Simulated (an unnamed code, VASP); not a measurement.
# TiO2: VASP beside the unnamed code, part 2 of 2

Wanted: the spread between two codes on one cell, functional and k mesh. Of the first pair: The structure shown is the start of the unnamed-code relaxation below; VASP solves that cell, so the two are compared at the walk's first step.

VASP 6.6.1 and the unnamed code.

So far: The structure; the unnamed code: relaxation, PBE; VASP: single point, PBE, start cell, pair 1.

### 3. VASP: single point, PBE, start cell, pair 1 (continued)

Level of this step: PBE, no spin polarisation; plane waves and PAW (Ti_sv, O) (VASP).

Numbers of over 12 decimals in the logs are rounded to 6 here.

Parts of OUTCAR (step 3):

```text
ion  position               nearest neighbor table
   1  0.000  0.000  0.332-   2 1.96   3 1.96   3 1.96   2 1.96   2 1.96   3 1.97
   2  0.333  0.333  0.372-   1 1.96   1 1.96   1 1.96
   3  0.666  0.666  0.292-   1 1.96   1 1.96   1 1.97

  LATTYP: Found a base centered orthorhombic cell.
 ALAT       =     2.7746697351
 B/A-ratio  =     1.7321391436
 C/A-ratio  =    10.2158879097

 Subroutine GETGRP returns: Found  2 space group operations
 (whereof  2 operations were pure point group operations)

The static configuration has the point symmetry C_1h.

 Found     36 irreducible k-points:

   k-points           NKPTS =     36   k-points in BZ     NKDIM =     36   number of bands    NBANDS=     18

   dimension x,y,z NGX =    24 NGY =   24 NGZ =  216
   dimension x,y,z NGXF=    48 NGYF=   48 NGZF=  432

   ENCUT  =  520.0 eV  38.22 Ry    6.18 a.u.   5.16  5.16 52.70*2*pi/ulx,y,z

   NELECT =      24.0000    total number of electrons

 k-points in reciprocal lattice and weights: Automatic mesh
   0.00000000  0.00000000  0.00000000       0.008
   0.09090909  0.00000000  0.00000000       0.033
   0.18181818  0.00000000  0.00000000       0.033
   0.27272727  0.00000000  0.00000000       0.033
   0.36363636  0.00000000  0.00000000       0.033
   0.45454545  0.00000000  0.00000000       0.033
   0.09090909  0.09090909  0.00000000       0.017
   0.18181818  0.09090909  0.00000000       0.033
   0.27272727  0.09090909  0.00000000       0.033
[...]
0.45454545  0.45454545  0.00000000       0.017
  -0.45454545  0.45454545  0.00000000       0.017

 dipolmoment           0.000000      0.000000     -0.000733 electrons x Angstroem

 average (electrostatic) potential at core
       1 -86.8158       2 -80.4522       3 -80.4385

 E-fermi :  -5.5810

 k-point     1 :       0.0000    0.0000    0.0000
  band No.  band energies     occupation
    ...
      8      -9.5611      2.00000
      9      -9.5611      2.00000
     10      -7.7074      2.00000
     11      -6.6345      2.00000
     12      -6.6343      2.00000
     13      -3.8183      0.00000
     14      -3.8177      0.00000
     15      -2.8481      0.00000
     16      -0.1997      0.00000
     17      -0.1976      0.00000
    ...

 k-point     2 :       0.0909    0.0000    0.0000
  band No.  band energies     occupation
    ...
      8      -9.8227      2.00000
      9      -9.4864      2.00000
     10      -7.4312      2.00000
     11      -7.1379      2.00000
     12      -6.8345      2.00000
     13      -3.7918      0.00000
     14      -3.6012      0.00000
     15      -2.8162      0.00000
     16      -0.3872      0.00000
     17      -0.1897      0.00000
    ...

 k-point     3 :       0.1818    0.0000    0.0000
  band No.  band energies     occupation
    ...
      8     -10.1033      2.00000
      9      -9.3188      2.00000
     10      -8.2744      2.00000
     11      -7.2160      2.00000
     12      -7.0694      2.00000
     13      -3.8793      0.00000
     14      -3.1529      0.00000
     15      -2.6627      0.00000
     16      -0.6265      0.00000
     17      -0.1393      0.00000
    ...

  Total        6.2516503      6.2543015     -3.9801674     -0.0022972     -0.0023776     -0.0041183
  in kB       52.9959237     53.0183989    -33.7403146     -0.0194737     -0.0201548     -0.0349114
  external PRESSURE =      24.0913360 kB  Pullay stress =       0.0000000 kB

  energy-cutoff  :      520.00
  volume of cell :      189.00
      direct lattice vectors                 reciprocal lattice vectors
     2.774776000  0.000000000  0.000000000     0.360389451 -0.208092170  0.000000000
     1.387494000  2.402965000  0.000000000     0.000000000  0.416152545  0.000000000
     0.000000000  0.000000000 28.345715000     0.000000000  0.000000000  0.035278701

 POSITION                                       TOTAL-FORCE (eV/Angst)
 -----------------------------------------------------------------------------------
      0.00000      0.00000      9.40383        -0.003882     -0.002241     -0.042078
      1.38514      0.79967     10.53896         0.000074      0.000043     -1.708059
      2.77224      1.60047      8.26610         0.003808      0.002198      1.750138
 -----------------------------------------------------------------------------------
    total drift:                                0.000413     -0.000351      0.000215

  FREE ENERGIE OF THE ION-ELECTRON SYSTEM (eV)
  ---------------------------------------------------
  free  energy   TOTEN  =       -25.7542687956 eV

  energy  without entropy=      -25.7542687955  energy(sigma->0) =      -25.75426880

 vacuum level on the upper side and lower side of the slab         2.074         2.094

 total charge
# of ion       s       p       d       tot
------------------------------------------
    1        2.234   6.339   1.879  10.452
    2        1.588   3.432   0.000   5.019
    3        1.588   3.430   0.000   5.018
--------------------------------------------------
tot          5.410  13.201   1.879  20.489

[... 3 further parts left out ...]
```

This run has no spin polarisation, so a moment on Ti, if there is one, isn't seen.

### 4. Differences

Known differences besides the potentials themselves: the unnamed code cuts the interaction across the vacuum, VASP repeats the sheet with a dipole correction (LDIPOL); the cutoff is 420 eV in the unnamed code and 520 eV in VASP. Total energies have different zeros and are not compared.

Forces (eV/Å; atoms numbered as in POSCAR):

```csv
atom,"unnamed code x, y, z","VASP x, y, z"
Ti1,"-0.003, -0.002, -0.042","-0.004, -0.002, -0.042"
O2,"0.000, 0.000, -1.789","0.000, 0.000, -1.708"
O3,"0.003, 0.002, 1.830","0.004, 0.002, 1.750"
```

The forces differ by 38 meV/Å r.m.s., which is 4.6 % of the r.m.s. force of 0.815 eV/Å (both taken over all components). Where the cell holds vacuum, a pressure given here is an average over it and none of the material.

### 5. The unnamed code: relaxation, PBE

This run makes the geometry at which the two programs are then compared.

The structure compared here is the end of the unnamed-code relaxation.

This is the run of step 2 again, met here at its other cell.

### 6. VASP: single point, PBE, relaxed cell, pair 2

The same cell, functional, mesh and smearing now go to VASP, with its own data sets.

File INCAR:

```
SYSTEM = TiO2
PREC = Accurate
ENCUT = 520
EDIFF = 1E-06
NELM = 120
ISMEAR = -1
SIGMA = 0.05
LREAL = .FALSE.
ALGO = Normal
GGA = PE
NBANDS = 18
LASPH = .TRUE.
LORBIT = 11
LWAVE = .FALSE.
LCHARG = .FALSE.
ISIF = 2
LDIPOL = .TRUE.
IDIPOL = 3
DIPOL = 0.5 0.5 0.332
LVHAR = .TRUE.
GGA_COMPAT = .FALSE.
EFERMI = MIDGAP
NELMDL = -8
KPAR = 2
```

File POSCAR:

```
TiO2
1.0
    2.9892020746     -0.0000666518      0.0000000000
    1.4946573733      2.5886924081      0.0000000000
    0.0000000000      0.0000000000     28.3457150532
Ti O
1 2
Direct
    0.9996490127      0.9996490127      0.3317250655
    0.3329245625      0.3329245625      0.3657687538
    0.6662518248      0.6662518248      0.2976790181
```

File KPOINTS:

```
Automatic mesh
0
Gamma
11 11 1
0 0 0
```

PAW data sets: Ti_sv and O (PBE family, release 64).

Launch:

```sh
$ mpirun -np 2 vasp_std
```

Output:

```text
[... set-up lines as in an earlier step ...]
 entering main loop
       N       E                     dE             d eps       ncg     rms          rms(c)
DAV:   1     0.227625551708E+03    0.22763E+03   -0.11700E+04  1584   0.106E+03
DAV:   2     0.204641823064E+01   -0.22558E+03   -0.21736E+03  1770   0.292E+02
DAV:   3    -0.334082666401E+02   -0.35455E+02   -0.35062E+02  1994   0.120E+02
DAV:   4    -0.348198755594E+02   -0.14116E+01   -0.14096E+01  1826   0.230E+01
[...]
DAV:  26    -0.264972128296E+02   -0.48353E-05   -0.95669E-08  1200   0.194E-03    0.277E-04
DAV:  27    -0.264972145831E+02   -0.17535E-05   -0.24389E-08  1094   0.125E-03    0.538E-04
DAV:  28    -0.264972152216E+02   -0.63849E-06   -0.69612E-09   912   0.811E-04
   1 F= -.26497215E+02 E0= -.26497215E+02  d E =-.955087E-12
```

OUTCAR, selected parts (step 6):

```text
  Total        0.1944628      0.1944841      0.0613878     -0.0000184     -0.0002212     -0.0003831
  in kB        1.4204253      1.4205810      0.4483986     -0.0001348     -0.0016154     -0.0027985
  external PRESSURE =       1.0964683 kB  Pullay stress =       0.0000000 kB

 POSITION                                       TOTAL-FORCE (eV/Angst)
 -----------------------------------------------------------------------------------
      4.48229      2.58772      9.40298        -0.000346     -0.000200     -0.000606
      1.49279      0.86182     10.36798         0.000013      0.000007      0.057630
      2.98738      1.72468      8.43792         0.000334      0.000193     -0.057024
 -----------------------------------------------------------------------------------
    total drift:                                0.000285      0.000164      0.000804

  FREE ENERGIE OF THE ION-ELECTRON SYSTEM (eV)
  ---------------------------------------------------
  free  energy   TOTEN  =       -26.4972152216 eV

  energy  without entropy=      -26.4972152216  energy(sigma->0) =      -26.49721522

[... 1 part as in an earlier step ...]

[... 2 further parts left out ...]
[key lines of the parts left out:]
E-fermi :  -5.1874
```

### 7. Comparison

The two programs side by side:

| quantity | unnamed code | VASP | difference |
| --- | --- | --- | --- |
| gap on the k mesh (eV) | 2.722 | 2.697 | +0.025 |

Forces (eV/Å; atoms numbered as in POSCAR):

| atom | unnamed code x, y, z | VASP x, y, z |
| --- | --- | --- |
| Ti1 | 0.000, 0.000, -0.001 | 0.000, 0.000, -0.001 |
| O2 | 0.000, 0.000, -0.002 | 0.000, 0.000, 0.058 |
| O3 | 0.000, 0.000, 0.003 | 0.000, 0.000, -0.057 |

The forces differ by 28 meV/Å r.m.s., where the r.m.s. force is 0.001 eV/Å in the unnamed code and 0.027 eV/Å in VASP: the atoms lie near their places of rest in the unnamed code, so a percentage would say little (all taken over all components). A gap on the mesh is an upper bound, since the band edges may lie between its points. Where the cell holds vacuum, a pressure given here is an average over it and none of the material.

### 8. Outcome

```yaml
r_m_s_force_difference_single_point_pbe_start_cell_pair_1: 4.6 % of the r.m.s. force
r_m_s_force_difference_single_point_pbe_relaxed_cell_pair_2: 28 meV/Å
```

In words: The r.m.s. force difference is 28 meV/Å (single point, PBE, relaxed cell, pair 2), beyond the 12 meV/Å picked in this series as the mark of a large difference. What causes the difference of the single point, PBE, start cell, pair 1 pair stays open here. What causes the difference of the single point, PBE, relaxed cell, pair 2 pair stays open here. 1 further pair of this series is not shown here. Such differences can come from data sets, numerical settings and the points named under the comparisons, not from the functional's error against experiment.

[Lines on the potential files, build, host, timing and source positions are cut from VASP's logs without a mark.]

[Logs are printed without paths, hosts, clocks, repeated set-up lines and the standing remarks that a program may print on its own settings, such as how far it seeks lower states.]

[Hosts, paths, dates, database ids (printed as entryN), source tags and the programs' standing remarks are cut or masked in the printed files.]

[VASP runs that did not converge can be left out without a line of their own.]
